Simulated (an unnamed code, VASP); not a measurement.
# VClO: VASP beside the unnamed code, part 3 of 3

One calculation is typed for both programs; each brings its own data sets and cutoff. How far apart do they land? The cell is taken from a series of VASP runs on this material, whose earlier steps may have relaxed, scaled or displaced it; both programs get it as it stands.

VASP 6.6.1 and the unnamed code.

So far. Step 4 (Side by side): The forces differ by 33 meV/Å r.m.s., which is 26.1 % of the r.m.s. force of 0.13 eV/Å (both taken over all components). The unnamed code's pressure holds a Pulay correction of 0.28 GPa; VASP's holds none.

In doubt: warnings of the run leave room for a lower electronic state (steps 7, 10, 11), so energies may not be the lowest and differences between runs may mislead.

## (8) Comparison

What differs besides the data sets and the points named for the pairs above, as far as they apply: VASP keeps PBE cores, the unnamed code makes them for the functional; the cutoff is 500 eV in the unnamed code and 460 eV in VASP. Total energies have different zeros and are not compared.

The two programs side by side:

```csv
quantity,unnamed code,VASP,difference
pressure (GPa),1.05,1.03,+0.02
pressure without the unnamed code's Pulay correction (GPa),0.99,1.03,-0.04
moment on V1 (μB),1.50,1.82,-0.33
moment on V2 (μB),-1.50,-1.82,+0.33
```

Forces (eV/Å; atoms numbered as in POSCAR):

```
atom       unnamed x, y, z          VASP x, y, z
  V1   0.000, 0.000, 0.176   0.000, 0.000, 0.087
  V2  0.000, 0.000, -0.176  0.000, 0.000, -0.087
 Cl3  0.000, 0.000, -0.109  0.000, 0.000, -0.122
 Cl4   0.000, 0.000, 0.109   0.000, 0.000, 0.122
  O5  0.000, 0.000, -0.069  0.000, 0.000, -0.050
  O6   0.000, 0.000, 0.069   0.000, 0.000, 0.050
```

The forces differ by 31 meV/Å r.m.s., which is 58.2 % of the r.m.s. force of 0.05 eV/Å (both taken over all components). The unnamed code's pressure holds a Pulay correction of 0.06 GPa; VASP's holds none.

## (9) Further runs

Further runs change the set-up of one program: the unnamed code's method, potentials or start, or VASP's data sets, cutoff or form of LDA. The table gives the unnamed code less VASP for each quantity, since a change that brings one quantity closer may part another. Site moments also change with the sphere that a data set brings.

```
                                        run  r.m.s. force difference (meV/Å)  pressure (GPa)  pressure without the unnamed code's Pulay correction (GPa)  moment on V1 (μB)  moment on V2 (μB)
                                   as above                               31           0.020                                            -0.042              -0.33               0.33
                       cores kept as stored                               31          -0.018                                            -0.079              -0.33               0.33
   unnamed's larger PAW set (cutoff 930 eV)                               34          -0.067                                                                -0.33               0.33
norm-conserving potentials (cutoff 1290 eV)                               32           -0.16                                                                -0.34               0.34
```

Wall times of the further runs, in the table's order: the unnamed code 1.7 min, the unnamed code 4.5 min and the unnamed code 2.9 min, on 4 threads of Arm Neoverse V1, shared host.

## (10) VASP: band structure, r2SCAN, DFT+U

A single point gives forces, pressure and levels at one fixed geometry, so differences don't come from the geometry; what else differs is listed under the comparison.

Contents of INCAR:

```
SYSTEM = VClO
PREC = Accurate
ENCUT = 460
EDIFF = 1E-06
NELM = 100
ISMEAR = 0
SIGMA = 0.03
LREAL = .FALSE.
ALGO = Normal
METAGGA = R2SCAN
LASPH = .TRUE.
NBANDS = 45
ISPIN = 2
MAGMOM = 2 -2 0 0 0 0
LDAU = .TRUE.
LDAUTYPE = 2
LDAUL = 2 -1 -1
LDAUU = 1.6 0 0
LDAUJ = 0 0 0
LDAUPRINT = 1
LMAXMIX = 4
LORBIT = 11
LWAVE = .FALSE.
LCHARG = .FALSE.
KPAR = 4
```

Contents of POSCAR:

```
VClO
1.0
    3.3000000000      0.0000000000      0.0000000000
    0.0000000000      3.7800000000      0.0000000000
    0.0000000000      0.0000000000      7.9100000000
V Cl O
2 2 2
Direct
    0.5000000000      0.0000000000      0.8852000000
    0.0000000000      0.5000000000      0.1148000000
    0.0000000000      0.0000000000      0.6721000000
    0.5000000000      0.5000000000      0.3279000000
    0.0000000000      0.0000000000      0.0458000000
    0.5000000000      0.5000000000      0.9542000000
```

Contents of KPOINTS:

```
Automatic mesh
0
Gamma
6 6 4
0 0 0
```

Contents of KPOINTS_OPT:

```
Line mode
8
Line-mode
Reciprocal
  0.00000000   0.00000000   0.00000000 GAMMA
  0.50000000   0.00000000   0.00000000 X

  0.50000000   0.00000000   0.00000000 X
  0.50000000   0.50000000   0.00000000 S

  0.50000000   0.50000000   0.00000000 S
  0.00000000   0.50000000   0.00000000 Y

  0.00000000   0.50000000   0.00000000 Y
  0.00000000   0.00000000   0.00000000 GAMMA

  0.00000000   0.00000000   0.00000000 GAMMA
  0.00000000   0.00000000   0.50000000 Z

  0.00000000   0.00000000   0.50000000 Z
  0.50000000   0.00000000   0.50000000 U

  0.50000000   0.00000000   0.50000000 U
  0.50000000   0.50000000   0.50000000 R

  0.50000000   0.50000000   0.50000000 R
  0.00000000   0.50000000   0.50000000 T

  0.00000000   0.50000000   0.50000000 T
  0.00000000   0.00000000   0.50000000 Z

  0.00000000   0.50000000   0.00000000 Y
  0.00000000   0.50000000   0.50000000 T

  0.50000000   0.00000000   0.50000000 U
  0.50000000   0.00000000   0.00000000 X

  0.50000000   0.50000000   0.00000000 S
  0.50000000   0.50000000   0.50000000 R
```

The projector-augmented-wave data sets are V_sv, Cl and O (PBE family, release 64).

Launch:

```sh
$ mpirun -np 4 vasp_std
```

Numbers of over 12 decimals in the logs are rounded to 6 here.

What it wrote:

```text
[banner, memory and clock lines left out]
running    4 mpi-ranks, on    1 nodes
[...]
[... a notice as in an earlier step ...]

 LDA part: xc-table for (None), standard interpolation
 POSCAR, INCAR and KPOINTS ok, starting setup
[...]
entering main loop
       N       E                     dE             d eps       ncg     rms          rms(c)
DAV:   1     0.542143572615E+03    0.54214E+03   -0.26430E+04  9040   0.106E+03
DAV:   2    -0.446155764967E+02   -0.58676E+03   -0.55874E+03  9097   0.359E+02
DAV:   3    -0.836592234176E+02   -0.39044E+02   -0.38453E+02 10217   0.102E+02
DAV:   4    -0.842053406403E+02   -0.54612E+00   -0.54495E+00  9865   0.126E+01
[...]
DAV:  16    -0.637981660232E+02   -0.10168E-04   -0.29015E-06  7864   0.790E-03    0.284E-03
DAV:  17    -0.637981646385E+02    0.13847E-05   -0.23508E-07  5221   0.297E-03    0.172E-03
DAV:  18    -0.637981651437E+02   -0.50521E-06   -0.59903E-08  5206   0.146E-03
   1 F= -.63798165E+02 E0= -.63798165E+02  d E =-.959887E-12  mag=    -0.0000
 Start KPOINTS_OPT (optional k-point list driver)
k-point batch [1-48\96]
       N       E                     dE             ncg
DAV:   1    -0.838926430172E+04   -0.54647E+05     9320
DAV:   2    -0.362961238104E+05   -0.27907E+05     9351
DAV:   3    -0.380342860025E+05   -0.17382E+04    10100
DAV:   4    -0.380569790708E+05   -0.22693E+02     9810
DAV:   5    -0.380572580115E+05   -0.27894E+00     9930
DAV:   6    -0.380572637586E+05   -0.57471E-02     9904
DAV:   7    -0.380572639031E+05   -0.14446E-03    10050
DAV:   8    -0.380572639067E+05   -0.36939E-05     8213
DAV:   9    -0.380572639071E+05   -0.35566E-06     5722
k-point batch [49-96\96]
       N       E                     dE             ncg
DAV:   1    -0.877289502135E+04   -0.80160E+05     9240
DAV:   2    -0.364255220060E+05   -0.27653E+05     9329
DAV:   3    -0.381457170765E+05   -0.17202E+04    10181
DAV:   4    -0.381681625349E+05   -0.22445E+02     9707
DAV:   5    -0.381684351837E+05   -0.27265E+00     9970
DAV:   6    -0.381684407238E+05   -0.55401E-02     9795
DAV:   7    -0.381684408609E+05   -0.13714E-03    10026
DAV:   8    -0.381684408643E+05   -0.34096E-05     7843
DAV:   9    -0.381684408647E+05   -0.36492E-06     5661
```

OUTCAR, selected parts (step 10):

```text
  Total        2.4736457      1.8928759      1.7508685      0.0000000      0.0000000      0.0000000
  in kB       40.1666717     30.7362235     28.4303294      0.0000000      0.0000000      0.0000000
  external PRESSURE =      33.1110749 kB  Pullay stress =       0.0000000 kB

 POSITION                                       TOTAL-FORCE (eV/Angst)
 -----------------------------------------------------------------------------------
      1.65000      0.00000      7.00193         0.000000      0.000000     -0.012432
      0.00000      1.89000      0.90807         0.000000      0.000000      0.012432
      0.00000      0.00000      5.31631         0.000000      0.000000     -0.314731
      1.65000      1.89000      2.59369         0.000000      0.000000      0.314731
      0.00000      0.00000      0.36228         0.000000      0.000000     -0.012051
      1.65000      1.89000      7.54772         0.000000      0.000000      0.012051
 -----------------------------------------------------------------------------------
    total drift:                                0.000000      0.000000     -0.000000

  FREE ENERGIE OF THE ION-ELECTRON SYSTEM (eV)
  ---------------------------------------------------
  free  energy   TOTEN  =       -63.7981651437 eV

  energy  without entropy=      -63.7981651437  energy(sigma->0) =      -63.79816514

 magnetization (x)
# of ion       s       p       d       tot
------------------------------------------
    1        0.015   0.013   1.834   1.862
    2       -0.015  -0.013  -1.834  -1.862
    3        0.000  -0.007   0.000  -0.006
    4       -0.000   0.007   0.000   0.006
    5        0.001   0.014   0.000   0.016
    6       -0.001  -0.014   0.000  -0.016
--------------------------------------------------
tot          0.000   0.000  -0.000  -0.000

[... 2 parts as in an earlier step ...]

[... 1 further part left out ...]
[key lines of the parts left out:]
E-fermi :   3.6883
```

The run ends at a pressure of 3.31 GPa, with forces up to 0.31 eV/Å.

## (11) the unnamed code: band structure, r2SCAN, DFT+U

The same cell, functional, mesh and smearing now go to the unnamed code, which takes its cutoff from its data sets.

The cell is taken from a series of VASP runs on this material, whose earlier steps may have relaxed, scaled or displaced it; both programs get it as it stands.

Contents of input.yaml:

```yaml
crystal:
  lattice:
    - [3.3, 0.0, 0.0]
    - [0.0, 3.78, 0.0]
    - [0.0, 0.0, 7.91]
  atoms:
    - { symbol: V, position: [0.5, 0.0, 0.8852], spin: 2.0 }
    - { symbol: V, position: [0.0, 0.5, 0.1148], spin: -2.0 }
    - { symbol: Cl, position: [0.0, 0.0, 0.6721] }
    - { symbol: Cl, position: [0.5, 0.5, 0.3279] }
    - { symbol: O, position: [0.0, 0.0, 0.0458] }
    - { symbol: O, position: [0.5, 0.5, 0.9542] }
hamiltonian:
  xc: r2scan
  pseudopotentials: { kind: paw }
  hubbard: { sites: [{ species: V, l: d, u_eff: 1.6 }] }
magnetization:
  spin_polarized: true
kpoints:
  mp_grid: { grid: [6, 6, 4] }
  band_path:
    path:
      - [0.0, 0.0, 0.0]
      - [0.21429, 0.0, 0.0]
      - [0.42857, 0.0, 0.0]
      - [0.5, 0.07143, 0.0]
      - [0.5, 0.35714, 0.0]
      - [0.5, 0.5, 0.0]
      - [0.28571, 0.5, 0.0]
      - [0.07143, 0.5, 0.0]
      - [0.0, 0.35714, 0.0]
      - [0.0, 0.14286, 0.0]
      - [0.0, 0.0, 0.0]
      - [0.0, 0.0, 0.28571]
      - [0.0, 0.0, 0.5]
      - [0.14286, 0.0, 0.5]
      - [0.35714, 0.0, 0.5]
      - [0.5, 0.07143, 0.5]
      - [0.5, 0.28571, 0.5]
      - [0.5, 0.5, 0.5]
      - [0.35714, 0.5, 0.5]
      - [0.07143, 0.5, 0.5]
      - [0.0, 0.42857, 0.5]
      - [0.0, 0.21429, 0.5]
      - [0.0, 0.5, 0.0]
      - [0.0, 0.5, 0.21429]
      - [0.0, 0.5, 0.42857]
      - [0.5, 0.0, 0.42857]
      - [0.5, 0.0, 0.14286]
      - [0.5, 0.5, 0.0]
      - [0.5, 0.5, 0.21429]
      - [0.5, 0.5, 0.5]
    npoints: 1
scf:
  occupations: { method: gaussian, width: 0.03 }
  n_extra_bands: 13
output:
  forces: true
  stress: true
  eigenvalues: true
```

Launch:

```sh
$ dft run input.yaml --threads 4 --pin off --max-ram 9216MiB --backend cpu --events-out ev --progress --plain --runs-dir out
```

What it wrote:

```text
V: projections on atomic orbitals take those of the free atom [Ne] 3s2 3p6 3d3 4s2, of charge +0.00 (hamiltonian.pseudopotentials.projection_atoms); the dataset's partial waves leave at most 5.8e-7 of an orbital's norm unspanned inside its sphere
[...]
k-point 1 ↑: bands = [... 22 lower, 4.0131, 4.4182, 4.9122, 5.3749, 8.9076, 9.5201, 10.0772, 10.1278, ... 9 higher]
  k-point 2 ↑: bands = [... 22 lower, 4.0100, 4.3613, 4.9122, 5.3730, 8.8990, 9.5357, 10.0685, 10.1368, ... 9 higher]
  k-point 47 ↓: bands = [... 22 lower, 3.6472, 3.6641, 5.6549, 6.3594, 7.7703, 8.8505, 10.1676, 10.6086, ... 9 higher]
Occupation matrices written to <dir>
[key lines of the parts left out:]
SCF converged after 21 iterations
Magnetization: 0.0000 μB (26.0000 up, 26.0000 down)
Free energy (F): -9144.614250 eV
Fermi energy:    7.071496 eV
P = ⅓ Tr σ = 2.5545 GPa (25.545 kbar)
```

Elapsed: 2.2 min, on 4 threads of Arm Neoverse V1, shared host; peak memory 1.7 GiB; 8.8 min of CPU time.

## (12) Differences

What differs besides the data sets and the points named for the pairs above, as far as they apply: U acts on the PAW sphere in VASP and on atomic orbitals in the unnamed code, so only states and trends compare. Total energies have different zeros and are not compared.

Both answers:

| quantity | unnamed code | VASP | difference |
| --- | --- | --- | --- |
| pressure (GPa) | 2.55 | 3.31 | -0.76 |
| pressure without the unnamed code's Pulay correction (GPa) | 2.49 | 3.31 | -0.82 |
| moment on V1 (μB) | 1.52 | 1.86 | -0.34 |
| moment on V2 (μB) | -1.52 | -1.86 | +0.34 |

Forces (eV/Å; atoms numbered as in POSCAR):

```
atom       unnamed x, y, z          VASP x, y, z
  V1   0.000, 0.000, 0.096  0.000, 0.000, -0.012
  V2  0.000, 0.000, -0.096   0.000, 0.000, 0.012
 Cl3  0.000, 0.000, -0.252  0.000, 0.000, -0.315
 Cl4   0.000, 0.000, 0.252   0.000, 0.000, 0.315
  O5  0.000, 0.000, -0.071  0.000, 0.000, -0.012
  O6   0.000, 0.000, 0.071   0.000, 0.000, 0.012
```

The forces differ by 46 meV/Å r.m.s., which is 44.1 % of the r.m.s. force of 0.11 eV/Å (both taken over all components). The unnamed code's pressure holds a Pulay correction of 0.06 GPa; VASP's holds none.

## (13) Summary of results

```yaml
r_m_s_force_difference_band_structure_pbe: 33 meV/Å
r_m_s_force_difference_band_structure_r2scan: 31 meV/Å
difference_in_moment_on_v1_band_structure_r2scan_dft_u: -0.34 μB
r_m_s_force_difference_band_structure_r2scan_dft_u: 46 meV/Å
difference_in_pressure_band_structure_r2scan_dft_u: -0.76 GPa
```

The r.m.s. force difference is 46 meV/Å (band structure, r2SCAN, DFT+U). Band structure, PBE, norm-conserving potentials (cutoff 1240 eV): r.m.s. force difference goes from 33 to 24 meV/Å. Band structure, r2SCAN, cores kept as stored: the difference in pressure goes from 0.020 to -0.018 GPa; the difference in pressure without the unnamed code's Pulay correction goes from -0.042 to -0.079 GPa. Band structure, r2SCAN, the unnamed code's larger PAW set (cutoff 930 eV): the difference in pressure goes from 0.020 to -0.067 GPa. Band structure, r2SCAN, norm-conserving potentials (cutoff 1290 eV): the difference in pressure goes from 0.020 to -0.16 GPa. 1 further run of this series is not shown here. How closely two codes agree says nothing of how well the functional describes the real material.

## A fault in the set-up: LASPH was left off

The run discussed here is shown in an earlier part, not in this one.

The input of VASP's band run of VClO at PBE doesn't set LASPH, which is off by default. Inside the PAW spheres, exchange and correlation then miss part of what the density's non-spherical shape contributes. That usually matters most for d and f shells, such as those of V, and VASP doesn't warn of it.

The rerun turns LASPH on. Its thresholds are tighter too, and the first input is also run with tightened thresholds, to tell their effect from the setting's. Changes to INCAR:

```diff
-EDIFF = 1E-06
+EDIFF = 1E-08
-NELM = 100
+NELM = 300
+LASPH = .TRUE.
```

The runs of the test:

| run | LASPH | largest atomic moment (μB) | largest force (eV/Å) |
| --- | --- | --- | --- |
| first run | off | 1.820 | 0.310 |
| tighter thresholds | off | 1.820 | 0.310 |
| rerun | on | 1.812 | 0.273 |

The first run was on 4 MPI ranks of AMD EPYC 7R43 (Zen 3), shared host. The new runs used another build of VASP 6.6.1, on 4 MPI ranks of AMD EPYC (Zen 3) in a virtual machine, shared host.

The largest force goes from 0.310 to 0.273 eV/Å (-11.7 %). Single force components change by up to 0.036 eV/Å. The new values replace the first ones. The other numbers above are still those of the first settings.

The r.m.s. difference from the unnamed code's forces, the unnamed code on PAW, goes from 33 to 20 meV/Å. The r.m.s. difference from the unnamed code's forces, the unnamed code on NC, goes from 24 to 12 meV/Å.

[Lines on the potential files, build, host, timing and source positions are cut from VASP's logs without a mark.]

[Logs are printed without paths, hosts, clocks, repeated set-up lines and the standing remarks that a program may print on its own settings, such as how far it seeks lower states.]

[Hosts, paths, dates, database ids (printed as entryN), source tags and the programs' standing remarks are cut or masked in the printed files.]
